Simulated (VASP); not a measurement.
# InTe (Pm-3m) in VASP: a series of runs

One crystal, InTe, is run at these levels: LDA, PBE; tasks: single point.

Program: VASP 6.6.1. These are calculated values, not measurements. Logs are shortened: lines on timing, memory, paths and dates and some standing lists are left out, and cuts for length are marked.

## 1. Starting point

The structure is cubic, space group Pm-3m (No. 221). The conventional cell has a = 3.882 Å, b = 3.882 Å, c = 3.882 Å, α = 90.00°, β = 90.00°, γ = 90.00°. Te (site symmetry m-3m) has 8 In at 3.36 Å as nearest neighbours. In (site symmetry m-3m) is surrounded by 8 Te at 3.36 Å.

The cell comes from a database or a generator and needn't be the stable form of this composition.

## 2. Single point, LDA (grid = ENCUT=350 dk=0.9 cell=3x3x3 ISMEAR=0 SIGMA=0.05 LREAL=Auto EDIFF=1e-06)

Contents of INCAR:

```
PREC = Accurate
ENCUT = 350
EDIFF = 1E-6
ISMEAR = 0
SIGMA = 0.05
LREAL = Auto
LASPH = T
NELM = 120
ALGO = Fast
ISIF = 2
LWAVE = F
LCHARG = F
GGA = CA
NBANDS = 274
```

Contents of KPOINTS:

```
regular mesh
0
Gamma
  1 1 1
```

Contents of POSCAR:

```
InTe
1.0
   11.6470680000      0.0000000000      0.0000000000
    0.0000000000     11.6470680000      0.0000000000
    0.0000000000      0.0000000000     11.6470680000
Te In
27 27
Direct
    0.1666666667      0.1666666667      0.1666666667
    0.1666666667      0.1666666667      0.5000000000
    0.1666666667      0.1666666667      0.8333333333
    0.1666666667      0.5000000000      0.1666666667
    0.1666666667      0.5000000000      0.5000000000
    0.1666666667      0.5000000000      0.8333333333
    0.1666666667      0.8333333333      0.1666666667
    0.1666666667      0.8333333333      0.5000000000
    0.1666666667      0.8333333333      0.8333333333
    0.5000000000      0.1666666667      0.1666666667
    0.5000000000      0.1666666667      0.5000000000
    0.5000000000      0.1666666667      0.8333333333
    0.5000000000      0.5000000000      0.1666666667
    0.5000000000      0.5000000000      0.5000000000
    0.5000000000      0.5000000000      0.8333333333
    0.5000000000      0.8333333333      0.1666666667
    0.5000000000      0.8333333333      0.5000000000
    0.5000000000      0.8333333333      0.8333333333
    0.8333333333      0.1666666667      0.1666666667
    0.8333333333      0.1666666667      0.5000000000
    0.8333333333      0.1666666667      0.8333333333
    0.8333333333      0.5000000000      0.1666666667
    0.8333333333      0.5000000000      0.5000000000
    0.8333333333      0.5000000000      0.8333333333
    0.8333333333      0.8333333333      0.1666666667
    0.8333333333      0.8333333333      0.5000000000
    0.8333333333      0.8333333333      0.8333333333
    0.0000000000      0.0000000000      0.0000000000
    0.0000000000      0.0000000000      0.3333333333
    0.0000000000      0.0000000000      0.6666666667
    0.0000000000      0.3333333333      0.0000000000
    0.0000000000      0.3333333333      0.3333333333
    0.0000000000      0.3333333333      0.6666666667
    0.0000000000      0.6666666667      0.0000000000
    0.0000000000      0.6666666667      0.3333333333
    0.0000000000      0.6666666667      0.6666666667
    0.3333333333      0.0000000000      0.0000000000
    0.3333333333      0.0000000000      0.3333333333
    0.3333333333      0.0000000000      0.6666666667
    0.3333333333      0.3333333333      0.0000000000
    0.3333333333      0.3333333333      0.3333333333
    0.3333333333      0.3333333333      0.6666666667
    0.3333333333      0.6666666667      0.0000000000
    0.3333333333      0.6666666667      0.3333333333
    0.3333333333      0.6666666667      0.6666666667
    0.6666666667      0.0000000000      0.0000000000
    0.6666666667      0.0000000000      0.3333333333
    0.6666666667      0.0000000000      0.6666666667
    0.6666666667      0.3333333333      0.0000000000
    0.6666666667      0.3333333333      0.3333333333
    0.6666666667      0.3333333333      0.6666666667
    0.6666666667      0.6666666667      0.0000000000
    0.6666666667      0.6666666667      0.3333333333
    0.6666666667      0.6666666667      0.6666666667
```

Potentials or basis: VASP PAW LDA potentials, release 64 (Te, In_d).

Command:

```
> cat potpaw_LDA.64/Te/POTCAR potpaw_LDA.64/In_d/POTCAR > POTCAR
> mpirun -np 1 vasp_std > vasp.out
```

OUTCAR:

```text
PREC = Accurate
   ENCUT = 350
   EDIFF = 1E-6
   ISMEAR = 0
   LREAL = Auto
   LASPH = T
   NELM = 120
   ISIF = 2
   GGA = CA

 Found      1 irreducible k-points:

 Following reciprocal coordinates:
            Coordinates               Weight
  0.000000  0.000000  0.000000      1.000000
   k-points           NKPTS =      1   k-points in BZ     NKDIM =      1   number of bands    NBANDS=    274
   number of dos      NEDOS =    301   number of ions     NIONS =     54
   total plane-waves  NPLWV = 373248
   dimension x,y,z NGX =    72 NGY =   72 NGZ =   72
   dimension x,y,z NGXF=   144 NGYF=  144 NGZF=  144
   ions per type =              27  27
   NGX,Y,Z   is equivalent  to a cutoff of  10.28, 10.28, 10.28 a.u.
   NGXF,Y,Z  is equivalent  to a cutoff of  20.55, 20.55, 20.55 a.u.
 SYSTEM =  unknown system
   PREC   = accura    normal or accurate (medium, high low for compatibility)
   ISTART =      0    job   : 0-new  1-cont  2-samecut
   ICHARG =      2    charge: 1-file 2-atom 10-const
   ISPIN  =      1    spin polarized calculation?
   LNONCOLLINEAR =      F non collinear calculations
   LSORBIT =      F    spin-orbit coupling
   LASPH  =      T    aspherical Exc in radial PAW
   ENCUT  =  350.0 eV  25.72 Ry    5.07 a.u.  17.77 17.77 17.77*2*pi/ulx,y,z
   NELM   =    120;   NELMIN=  2; NELMDL= -5     # of ELM steps
   EDIFF  = 0.1E-05   stopping-criterion for ELM
   LREAL  =      T    real-space projection
   EDIFFG = 0.1E-04   stopping-criterion for IOM
   NSW    =      0    number of steps for IOM
   IBRION =     -1    ionic relax: 0-MD 1-quasi-New 2-CG
   NFREE  =      0    steps in history (QN), initial steepest desc. (CG)
   ISIF   =      2    stress and relaxation
   ISYM   =      2    0-nonsym 1-usesym 2-fastsym
   POTIM  = 0.5000    time-step for ionic-motion
   TEBEG  =    0.0;   TEEND  =   0.0 temperature during run
   PSTRESS=    0.0 pullay stress
   NELECT =     513.0000    total number of electrons
   NUPDOWN=      -1.0000    fix difference up-down
   EMIN   =  10.00;   EMAX   =-10.00  energy-range for DOS
   EFERMI =   0.00;   METHOD = LEGACY
   ISMEAR =     0;   SIGMA  =   0.05  broadening in eV -4-tet -1-fermi 0-gaus
   EFERMI_NEDOS =   21; number of points for ismear=-14 and -15
   IALGO  =     68    algorithm
   IMIX   =      4    mixing-type and parameters
     AMIX     =   0.40;   BMIX     =  1.00
     AMIX_MAG =   1.60;   BMIX_MAG =  1.00
  volume/ion in A,a.u.               =      29.26       197.45
  Fermi-wavevector in a.u.,A,eV,Ry     =   1.125202  2.126324 17.226072  1.266081
  Thomas-Fermi vector in A             =   2.261878
   LORBIT       =      0    0 simple, 1 ext, 2 COOP (PROOUT), +10 PAW based schemes
   GGA     = CA    functional components
   LHFCALC =     F    Hartree Fock is set to
   AEXX    =    0.0000 exact exchange contribution
   IVDW    =     0    specifies the selected vdW correction
   LEPSILON=     F    determine dielectric tensor
   LRPA    =     F    only Hartree local field effects (RPA)
 non-spin polarized calculation
 RMM-DIIS sequential band-by-band and
 Gauss-broadening in eV      SIGMA  =   0.05
  energy-cutoff  :      350.00
  volume of cell :     1579.97
 maximum number of plane-waves:     23583
 NGX is ok and might be reduce to    70
   NGX = 35   NGY = 35   NGZ = 35

 number of electron     513.0000701 magnetization

 Free energy of the ion-electron system (eV)
  ---------------------------------------------------
  ext. energy  EPLUGINS =         0.00000000
  ---------------------------------------------------
  free energy    TOTEN  =      -181.09301384 eV

  energy without entropy =     -180.71365993  energy(sigma->0) =     -180.90333688

 E-fermi :   6.4827     XC(G=0): -10.0254

 val. band max:        5.9906015896   @ k =   0.0000   0.0000   0.0000
 cond. band min:       6.4987179850   @ k =   0.0000   0.0000   0.0000
 fundamental gap:      0.5081163953
 Fermi energy:         6.4827448047

 k-point     1 :       0.0000    0.0000    0.0000
  band No.  band energies     occupation
      1      -7.6664      2.00000
      2      -7.6664      2.00000
      3      -7.6664      2.00000
      4      -7.6664      2.00000
      5      -7.6664      2.00000
      6      -7.6664      2.00000
[... 260 lines left out ...]
    267       6.5283      0.19716
    268       6.5283      0.19716
 [bands above 268 left out]

------------------------ aborting loop because EDIFF is reached ----------------------------------------

  FORCE on cell =-STRESS in cart. coord.  units (eV):
  Direction    XX          YY          ZZ          XY          YZ          ZX
  --------------------------------------------------------------------------------------
  -------------------------------------------------------------------------------------
  Total      -18.7013906    -18.7013906    -18.7013906     -0.0000000     -0.0000000      0.0000000
  in kB      -18.9642053    -18.9642053    -18.9642053     -0.0000000     -0.0000000      0.0000000
  external PRESSURE =     -18.9642053 kB  Pullay stress =       0.0000000 kB

 VOLUME and BASIS-vectors are now :
 -----------------------------------------------------------------------------
  energy-cutoff  :      350.00
  volume of cell :     1579.97
      direct lattice vectors                 reciprocal lattice vectors
    11.647068000  0.000000000  0.000000000     0.085858518  0.000000000  0.000000000
     0.000000000 11.647068000  0.000000000     0.000000000  0.085858518  0.000000000
     0.000000000  0.000000000 11.647068000     0.000000000  0.000000000  0.085858518

 POSITION                                       TOTAL-FORCE (eV/Angst)
 -----------------------------------------------------------------------------------
      1.94118      1.94118      1.94118         0.000000      0.000000     -0.000000
      1.94118      1.94118      5.82353         0.000000      0.000000     -0.000000
      1.94118      1.94118      9.70589        -0.000000      0.000000      0.000000
      1.94118      5.82353      1.94118         0.000000      0.000000     -0.000000
      1.94118      5.82353      5.82353         0.000000      0.000000      0.000000
      1.94118      5.82353      9.70589         0.000000      0.000000      0.000000
[... 46 lines left out ...]
      7.76471      7.76471      3.88236        -0.000000     -0.000000     -0.000000
      7.76471      7.76471      7.76471         0.000000     -0.000000      0.000000
 -----------------------------------------------------------------------------------
    total drift:                                0.000000      0.000000     -0.000000

  FREE ENERGIE OF THE ION-ELECTRON SYSTEM (eV)
  ---------------------------------------------------
  free  energy   TOTEN  =      -181.0930138373 eV

  energy  without entropy=     -180.7136599313  energy(sigma->0) =     -180.90333688
```

It took 5.1 min on 1 thread of Intel Xeon 6975P-C (Granite Rapids), shared host; peak memory 0.64 GiB.

The run converged, but some of its settings lie outside the range that counts as converged, so its numbers aren't taken as properties of the crystal.

Results:

| Property | Result |
| --- | --- |
| Free energy | -181.0930 eV |
| Pressure | -1.9 GPa |
| Band gap on the k mesh | none (metal or under the smearing width) |

Caveat: the k mesh is coarse (spacing up to 0.54 Å⁻¹), so the values aren't converged.

## 3. Single point, PBE

Contents of INCAR:

```
PREC = Accurate ; ENCUT = 450
EDIFF = 1E-6 ; ISMEAR = 0
SIGMA = 0.02 ; LREAL = False
LASPH = True ; NELM = 100
ALGO = Normal ; ISIF = 2
LWAVE = False ; LCHARG = True
GGA = PE ; LELF = True
LVHAR = True
```

Contents of KPOINTS:

```
Automatic mesh
0
Gamma
  3 3 3
```

Contents of POSCAR:

```
InTe
1.0
    3.8823560000      0.0000000000      0.0000000000
    0.0000000000      3.8823560000      0.0000000000
    0.0000000000      0.0000000000      3.8823560000
Te In
1 1
Direct
    0.5000000000      0.5000000000      0.5000000000
    0.0000000000      0.0000000000      0.0000000000
```

Potentials or basis: VASP PAW PBE potentials, release 64 (Te_GW, In_d_GW).

Command:

```
> cat potpaw_PBE.64/Te_GW/POTCAR potpaw_PBE.64/In_d_GW/POTCAR > POTCAR
> mpirun -np 1 vasp_std > vasp.out
```

It took 4 s on 1 thread of Intel Xeon 6975P-C (Granite Rapids), shared host; peak memory 0.16 GiB.

Results (log left out):

```
Free energy            : -5.4520 eV
Pressure               : 1.9 GPa
Band gap on the k mesh : none (metal or under the smearing width)
```

Levels at points of the mesh, in eV from the Fermi level:
| k point | band 7 | band 8 | band 9 | band 10 | band 11 | band 12 |
| --- | --- | --- | --- | --- | --- | --- |
| (0.00, 0.00, 0.00) | -3.22 | -1.33 | -1.33 | -1.33 | 4.19 | 4.19 |

Caveat: the k mesh is coarse (spacing up to 0.54 Å⁻¹), so the values aren't converged. Spin-orbit coupling is left out, which matters for the levels of Te.

## 4. Single point, PBE

Contents of INCAR:

```
SYSTEM = InTe
ALGO = Normal
EDIFF = 1E-6
ENCUT = 500
GGA = PE
ISIF = 2
ISMEAR = 0
LASPH = .True.
LCHARG = .False.
LREAL = .False.
LWAVE = .False.
NELM = 80
PREC = Accurate
SIGMA = 0.02
```

Contents of KPOINTS:

```
k-points
0
Gamma
  4 4 4
  0 0 0
```

POSCAR is that of step 3.

Command:

```
> cat potpaw_PBE.64/Te_GW/POTCAR potpaw_PBE.64/In_d_GW/POTCAR > POTCAR
> mpirun -np 1 vasp_std > vasp.out
```

Wall time 5.9 s (1 thread of Intel Xeon 6975P-C (Granite Rapids), shared host); peak memory 0.17 GiB.

It converged, with:

```
Free energy : -5.7912 eV
Pressure    : -0.1 GPa
```

Levels at points of the mesh, in eV from the Fermi level:
| k point | band 7 | band 8 | band 9 | band 10 | band 11 | band 12 |
| --- | --- | --- | --- | --- | --- | --- |
| (0.00, 0.00, 0.00) | -3.35 | -1.42 | -1.42 | -1.42 | 4.08 | 4.08 |
| (0.50, 0.00, 0.00) | -6.82 | -0.20 | -0.20 | 1.34 | 1.36 | 3.74 |
| (0.50, 0.50, 0.00) | -4.46 | -4.46 | -4.09 | 0.24 | 4.92 | 4.92 |
| (0.50, 0.50, 0.50) | -2.76 | -2.76 | -2.76 | -2.46 | -0.17 | -0.17 |

Caveat: the k mesh is coarse (spacing up to 0.40 Å⁻¹), so the values aren't converged; the bands computed are all filled at some k points, so no gap is given.

The «fundamental gap» in VASP's log is the distance between the sampled levels on either side of the Fermi energy, which even a metal has on a finite mesh.

Refining the calculation:

The output of one of the VASP runs behind these results (InTe, PBE, 4×4×4 mesh) holds a warning:

```
Your highest band is occupied at some k-points! Unless you are
performing a calculation for an insulator or semiconductor, without
unoccupied bands, you have included TOO FEW BANDS!! Please increase
the parameter NBANDS in file INCAR to ensure that the highest band
is unoccupied at all k-points. It is always recommended to include
a few unoccupied bands to accelerate the convergence of
molecular-dynamics runs (even for insulators or semiconductors),
since the presence of unoccupied bands improves wavefunction
prediction and helps to suppress 'band-crossings'.
```

With 13 bands the highest one wasn't always empty. A run without an empty band can't tell whether further states should be occupied, and if they should, its results are off.

The run was repeated with this line in the INCAR, and nothing else changed:

```
NBANDS = 19
```

The warning no longer appears.

|  | first run | second run |
| --- | --- | --- |
| energy per atom, σ → 0 (eV) | -2.8952 | -2.8952 |

Here the values hardly move, which could only be known by checking.

Both runs used VASP 6.6.1, the later one in a build with local bug fixes. The second took 5.5 s on one core of an Intel Xeon 6975P-C, on a shared host.
